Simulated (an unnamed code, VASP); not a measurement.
# W2N in two plane-wave programs, part 2 of 2

Aim: how closely do two programs agree when they are given the same cell, functional and k mesh? The cell is taken from a series of runs on this material, whose earlier steps may have relaxed, scaled, displaced or heated it; both programs get it as it stands.

VASP 6.6.1 and the unnamed code.

So far: Set-up; VASP: zone-centre phonons, PBE.

### Step 3. The unnamed code: zone-centre phonons, PBE

Level of this step: the unnamed code beside VASP: Kohn-Sham DFT, plane waves, PBE (unnamed code).

The unnamed code runs on its PAW soft_1 files.

The same cell, functional, mesh and smearing now go to the unnamed code, which takes its cutoff from its data sets.

input.yaml reads:

```yaml
crystal:
  lattice:
    - [2.863063833, 0.0, 0.0]
    - [-1.4315319165, 2.4794860121, 0.0]
    - [0.0, 0.0, 29.6237063742]
  atoms:
    - { symbol: "N", position: [0.0, 0.0, 0.3375674831] }
    - { symbol: W, position: [0.3333333333, 0.6666666667, 0.3842427258] }
    - { symbol: W, position: [0.6666666667, 0.3333333333, 0.2908922404] }
  periodic: [true, true, false]
kpoints:
  mp_grid: { grid: [18, 18, 1] }
hamiltonian:
  xc: pbe
  pseudopotentials: { kind: paw, paw: { folder: soft_1 } }
scf:
  occupations: { method: methfessel_paxton, width: 0.2 }
output:
  eigenvalues: true
phonons:
  method: dfpt
```

Started as:

```
> dft run input.yaml --threads 4 --pin off --max-ram 16384MiB --backend cpu --events-out ev --progress --plain --runs-dir out
```

Numbers of over 12 decimals in the logs are rounded to 6 here.

Log:

```text
Warning: crystal.symmetry: narrowed to the stabiliser of the run's FFT grids — unitary ops 12 → 6. A phonons.method: dfpt run fills in the rows of the dynamical matrix that it does not solve by its symmetry operations, which is exact only for operations that map its FFT grids onto themselves: filled in by any other, the frequencies could depend on the order in which like atoms are typed, or, by more than the grids' own error, on where the crystal sits among the grids' points. Excluded: 6 operations. The run can therefore solve more perturbations, solve them on more k-points, or both, and cost more. [rest of the remark cut]
Engine: dft, aarch64-unknown-linux-gnu
Pseudopotentials: kind: paw
Pseudopotential: N, paw, valence charge 5, recommended cutoff 420 eV (normal), soft_1/N.paw
Pseudopotential: W, paw, valence charge 14, recommended cutoff 420 eV (normal), soft_1/W.paw
Functional definition: PBE
  parameter kappa = 0.804
  parameter beta = 0.066725
  exchange = pbe_x(kappa = kappa, mu = beta*pi^2/3)
  correlation = pbe_c(beta = beta)
Crystal: 3 atoms, lattice volume = 210.297 Å³
Basis set: ecut = 420 eV, 4143 PW (Γ), exchange–correlation on 40×40×400 points (8 copies of the dense FFT grid, shifted against one another)
Bands: 21, of which v1, the nominal top of the filled ones, is band 17 counted from 1 (16 counted from 0)
Symmetry: 12 space group operations
k-points: 91 of 324 (irreducible under 2 space group operations, time reversal used)
Non-local potential: N, projectors of the file, l = 0: 2, l = 1: 2, l = 2: 1
Non-local potential: W, projectors of the file, l = 0: 3, l = 1: 2, l = 2: 2, l = 3: 1
PAW form: soft (Blöchl's): semilocal exchange-correlation on the pseudo side does not see the compensation charge
PAW one-centre angular grid: N, 110 points (default); XC on 64 Gauss nodes
PAW one-centre angular grid: W, 590 points (default); XC on 64 Gauss nodes
Initial density: superposition of atomic densities (neutral atoms: chi_scale 0, normalization atom)
Initial wavefunctions: pseudopotential atomic-orbital guess
Functional: x = pbe(κ = 0.804, μ = 0.219515), c = pbe(β = 0.066725)
SCF iter   1: F=—  HF=-21154.737991 eV  |F-HF|=—  |Δ(HF+E_count)|=         —  Δρ=5.28e-2  dr2=8.07e0  ethr=3.10e-3  ⟨swp⟩=11.7  Hψ=33640  notcnv=0
automatic band count: the SCF goes on with 25 bands, as 21 were too few: they end inside the smearing window of the response
preconditioner: auto → LDOS  [metal: Δε(μ)=0.033 eV  Ē_g=9.941 eV  σ=0.200 eV  W_gap=0.14  n_scr=18 (ndim 8)  ℏωp=10.6 eV  f_vac=0.742  D(μ)=2.12/eV (n_scr^D=12)  β→1.0]
SCF iter   2: F=—  HF=-21153.146791 eV  |F-HF|=—  |Δ(HF+E_count)|=    1.59e0  S|Δr|=    0.00e0  Δρ=2.87e-2  dr2=1.42e0  ethr=3.10e-3  ⟨swp⟩=4.4  Hψ=7564  notcnv=0  defer=174
SCF iter   3: F=—  HF=-21152.853513 eV  |F-HF|=—  |Δ(HF+E_count)|=   2.93e-1  S|Δr|=    0.00e0  Δρ=3.51e-3  dr2=2.82e-2  ethr=3.10e-3  ⟨swp⟩=3.2  Hψ=5416  notcnv=0  defer=167
SCF iter   4: F=—  HF=-21152.859662 eV  |F-HF|=—  |Δ(HF+E_count)|=   6.15e-3  S|Δr|=    0.00e0  Δρ=1.40e-3  dr2=5.29e-3  ethr=8.55e-5  ⟨swp⟩=3.4  Hψ=4567  notcnv=0  defer=167
SCF iter   5: F=—  HF=-21152.858184 eV  |F-HF|=—  |Δ(HF+E_count)|=   1.48e-3  S|Δr|=    0.00e0  Δρ=5.00e-4  dr2=2.62e-4  ethr=1.60e-5  ⟨swp⟩=4.1  Hψ=4847  notcnv=0  defer=167
SCF iter   6: F=—  HF=-21152.858308 eV  |F-HF|=—  |Δ(HF+E_count)|=   1.24e-4  S|Δr|=    0.00e0  Δρ=2.83e-4  dr2=1.71e-4  ethr=7.93e-7  ⟨swp⟩=3.5  Hψ=4689  notcnv=0  defer=167
SCF iter   7: F=—  HF=-21152.858264 eV  |F-HF|=—  |Δ(HF+E_count)|=   4.49e-5  S|Δr|=    0.00e0  Δρ=9.55e-5  dr2=1.28e-5  ethr=5.17e-7  ⟨swp⟩=3.9  Hψ=4457  notcnv=0  defer=167
SCF iter   8: F=—  HF=-21152.858264 eV  |F-HF|=—  |Δ(HF+E_count)|=   7.96e-7  S|Δr|=    0.00e0  Δρ=1.74e-5  dr2=6.01e-7  ethr=3.89e-8  ⟨swp⟩=3.2  Hψ=4373  notcnv=0  defer=167
SCF iter   9: F=—  HF=-21152.858235 eV  |F-HF|=—  |Δ(HF+E_count)|=   2.93e-5  S|Δr|=    0.00e0  Δρ=7.22e-6  dr2=6.03e-8  ethr=1.82e-9  ⟨swp⟩=4.2  Hψ=5107  notcnv=0  defer=167
SCF iter  10: F=—  HF=-21152.858235 eV  |F-HF|=—  |Δ(HF+E_count)|=   7.64e-9  S|Δr|=    0.00e0  Δρ=5.83e-7  dr2=5.52e-10  ethr=1.83e-10  ⟨swp⟩=3.0  Hψ=4078  notcnv=0  defer=167
SCF iter  11: F=—  HF=-21152.858235 eV  |F-HF|=—  |Δ(HF+E_count)|=   4.63e-9  S|Δr|=    0.00e0  Δρ=1.16e-7  dr2=2.99e-11  ethr=1.67e-12  ⟨swp⟩=4.9  Hψ=6248  notcnv=0  defer=167
SCF iter  12: F=-21152.858235 eV  HF=-21152.858235 eV  |F-HF|=9.46e-11  |Δ(HF+E_count)|=  5.68e-10  S|Δr|=    0.00e0  Δρ=2.00e-8  dr2=6.79e-13  ethr=1.00e-12  ⟨swp⟩=25.7  Hψ=20089  notcnv=0
SCF 1 converged in 12 iterations: F = -21152.858235 eV  dr2 = 6.79e-13
  greatest PAW one-centre occupation: 0.999 electrons in one spin orbital (limit 2), on the W atom at site 2 (counted from 0), in its partial waves of l = 0
DFPT response loops at Γ: preconditioner auto → none (partly filled bands, converged f_vac=0.750); β = 0.50; Broyden in place of MSR1
SCF converged after 12 iterations
Stability not checked: this state was not tested for a lower state beside it, because cold or Methfessel-Paxton smearing, or corrected tetrahedra, fill the levels in a way that the test cannot read (fill_not_monotonic; see scf.lower_state_search)
Free energy (F): -21152.858235 eV
Harris-Foulkes:  -21152.858235 eV  (|F-HF|=9.46e-11)
Internal energy: -21152.862247 eV  (E = F + TS)
E sigma→0 (E₀):  -21152.859238 eV
Entropy (-TS):   0.004012 eV (1.337 meV/atom)
Fermi energy:    -5.147304 eV
--- Per-component energies (eV) ---
  E_band       = -1034.638155
  E_kinetic    = 966.211055
  E_local      = -82429.814645  (includes V_loc(G=0)·N_el)
  E_nonlocal   = -15.377297
  E_hartree    = 40660.219423
  E_xc         = -590.480485
  E_vxc        = -532.338221  (∫ρ·V_xc dr)
  E_paw        = -17282.969437  (= ΣΔE_a)
  E_vpaw       = -343.758926  (= ΣTr[D̂ρ^β])
  E_aug_tail   = 0.001118  (compensation charges beyond the density's cutoff)
  E_ewald      = 37539.348022
  E_smearing   = 0.004012  (= −TS)
  E_closure    = -0.000000  (closes the sum)
  Σ components = -21152.858235   (vs F -21152.858235, Δ=0.00e0)
--- Band table (eV; the first three rows and the last of 91) ---
  k-point 0: bands = [... 13 lower, -6.7638, -6.5104, -6.3623, -6.3623, -5.7596, -4.5679, -4.5679, -4.1927, ... 4 higher]
  k-point 1: bands = [... 13 lower, -6.7825, -6.6585, -6.5503, -6.2559, -5.5853, -4.7519, -4.6855, -4.0235, ... 4 higher]
  k-point 2: bands = [... 13 lower, -7.3546, -6.8158, -6.4154, -5.9414, -5.3994, -4.9718, -4.7820, -3.7748, ... 4 higher]
  k-point 90: bands = [... 13 lower, -7.2275, -7.0288, -6.4661, -4.9101, -4.0800, -3.5289, -2.4289, -2.0730, ... 4 higher]
  ° read free of the cell's end (the report's vacuum.weakly_bound_levels)
--- Phonons (Γ-DFPT): 6 representative perturbations + reference, on 91 of 324 k-points (Σ response iterations 31) ---
  ASR residual: 5.402e-5 → 0.000e0 eV/Å²; symmetrization residual: 1.065e-5 eV/Å²
  The last average, over the group as it would stand without the narrowing to the FFT grids, took up to 1.564e-7 eV/Å² of the zone centre's force constants
  ASR residual per site (eV/Å²): 5.40e-5 4.42e-5 4.42e-5
  Γ frequencies (cm⁻¹): 0.00 0.00 0.00 81.55 81.55 135.95 245.75 245.75 607.34
  non-analytic LO–TO correction: not included (Born effective charges unavailable; polar crystals: no LO–TO splitting at Γ)
```

Wall time 95 s (4 threads of Arm Neoverse V1, shared host); peak memory 1.4 GiB.

### Step 4. Side by side

Known differences besides the potentials themselves: the unnamed code cuts the interaction across the vacuum, VASP repeats the sheet with a dipole correction (LDIPOL); the data sets hold 33 valence electrons in the unnamed code (on its PAW soft_1 files) and 17 in VASP; the cutoff is 420 eV in the unnamed code and 600 eV in VASP. Total energies have different zeros and are not compared.

The two programs side by side:

| quantity | unnamed code | VASP | difference |
| --- | --- | --- | --- |
| frequency 1 of the sorted lists (cm⁻¹) | 0.0 | -33.6 | +33.6 |

That frequency is where the two lists differ most. Here are all the zone-centre modes by rising frequency (cm⁻¹; imaginary ones negative). Three are rigid translations and should lie at zero:

| program | modes |
| --- | --- |
| unnamed code | 0.0, 0.0, 0.0, 81.5, 81.5, 135.9, 245.8, 245.8, 607.3 |
| VASP | -33.6, -0.1, -0.1, 84.5, 84.5, 137.6, 260.7, 260.7, 577.7 |

Not compared: the zone-centre modes one by one (VASP has an acoustic mode far from zero). Where the cell holds vacuum, a pressure given here is an average over it and none of the material.

### Step 5. Further runs

Further runs change the set-up of one program: the unnamed code's method, potentials or start, or VASP's data sets, cutoff or form of LDA. The table gives that difference for each run.

| run | frequency 1 of the sorted lists (cm⁻¹) |
| --- | --- |
| as above | 34 |
| VASP with the data sets N and W_sv | 439 |

### Step 6. What came out

```
difference in frequency 1 of the sorted lists (zone-centre phonons, PBE) : 34 cm⁻¹
```

**Reading.** The difference in frequency 1 of the sorted lists is 34 cm⁻¹ (zone-centre phonons, PBE). The data sets hold unlike numbers of valence electrons (33 in the unnamed code and 17 in VASP), so part of the differences may come from the potentials. Zone-centre phonons, PBE, VASP with the data sets N and W_sv: the difference in frequency 1 of the sorted lists goes from 34 to 439 cm⁻¹. Such differences can come from data sets, numerical settings and the points named under the comparisons, not from the functional's error against experiment.

### Going back: the dipole correction in a response run

The main run discussed here is from an earlier part, so its input isn't shown above.

The input of VASP's phonon run of W2N at PBE with N + W combines linear response (IBRION = 8) with the dipole correction (LDIPOL). VASP doesn't warn of that, but in this version the combination can spoil the modes that move atoms along the normal. The modes show it: a free slab can be moved in any direction at no cost, so three of them must be zero, yet only two lie within 10 cm⁻¹ of zero.

The rerun leaves the dipole correction out. Changes to INCAR:

```diff
-LDIPOL = .TRUE.
-IDIPOL = 3
-DIPOL = 0.5 0.5 0.338
-LVHAR = .TRUE.
-KPAR = 2
+KPAR = 4
```

KPAR shares the k points among the ranks. Before and after:

| run | LDIPOL |
| --- | --- |
| first run | on |
| rerun | off |
| finite displacements | on |

The modes in cm⁻¹, with imaginary ones negative and each column sorted, so that a row need not be the same vibration throughout:

| no. | first run | rerun | finite displacements | unnamed code, unchanged |
| --- | --- | --- | --- | --- |
| 1 | -33.6 | -0.3 | -0.2 | 0.0 |
| 2 | -0.1 | -0.1 | -0.2 | 0.0 |
| 3 | -0.1 | -0.1 | 0.0 | 0.0 |
| 4 | 84.5 | 84.5 | 84.4 | 81.5 |
| 5 | 84.5 | 84.5 | 84.4 | 81.5 |
| 6 | 137.6 | 137.4 | 137.5 | 135.9 |
| 7 | 260.7 | 260.7 | 259.4 | 245.8 |
| 8 | 260.7 | 260.7 | 259.4 | 245.8 |
| 9 | 577.7 | 620.4 | 620.6 | 607.3 |

Finite displacements (IBRION = 6) are an independent check, and do work with the dipole correction. Row by row, the rerun and that check differ by at most 1.3 cm⁻¹. The first run was on 2 MPI ranks of AMD EPYC 9R45 (Zen 5), shared host. The new runs used another build of VASP 6.6.1, on 4 MPI ranks of AMD EPYC (Zen 4) in a virtual machine, shared host.

The same test was made on these other runs of the study (modes are numbered from the lowest):

| run | quantity | first | rerun |
| --- | --- | --- | --- |
| PBE phonon run, N + W_sv | mode 1 (cm⁻¹) | -438.6 | -0.3 |
|  | mode 9 (cm⁻¹) | 531.7 | 612.3 |

The run with the data sets N and W_sv had the dipole correction on too, so the difference in frequency given for it above doesn't measure what the data sets change. Row by row, its rerun and the unnamed code differ most at no. 7 (254.5 against 245.8 cm⁻¹) and no. 8 (254.5 against 245.8 cm⁻¹).

Row by row, the first run and the rerun differ most at no. 1 (-33.6 against -0.3 cm⁻¹) and no. 9 (577.7 against 620.4 cm⁻¹). Row by row, the rerun and the unnamed code differ most at no. 7 (260.7 against 245.8 cm⁻¹), no. 8 (260.7 against 245.8 cm⁻¹) and no. 9 (620.4 against 607.3 cm⁻¹). The new values replace the first ones. Whatever else rests on the first run is still printed as it gave it, and may be off too.

[Lines on the potential files, build, host, timing and source positions are cut from VASP's logs without a mark.]

[Logs are printed without paths, hosts, clocks, repeated set-up lines and the standing remarks that a program may print on its own settings, such as how far it seeks lower states.]

[Hosts, paths, dates, database ids (printed as entryN), source tags and the programs' standing remarks are cut or masked in the printed files.]

[VASP runs that did not converge can be left out without a line of their own.]
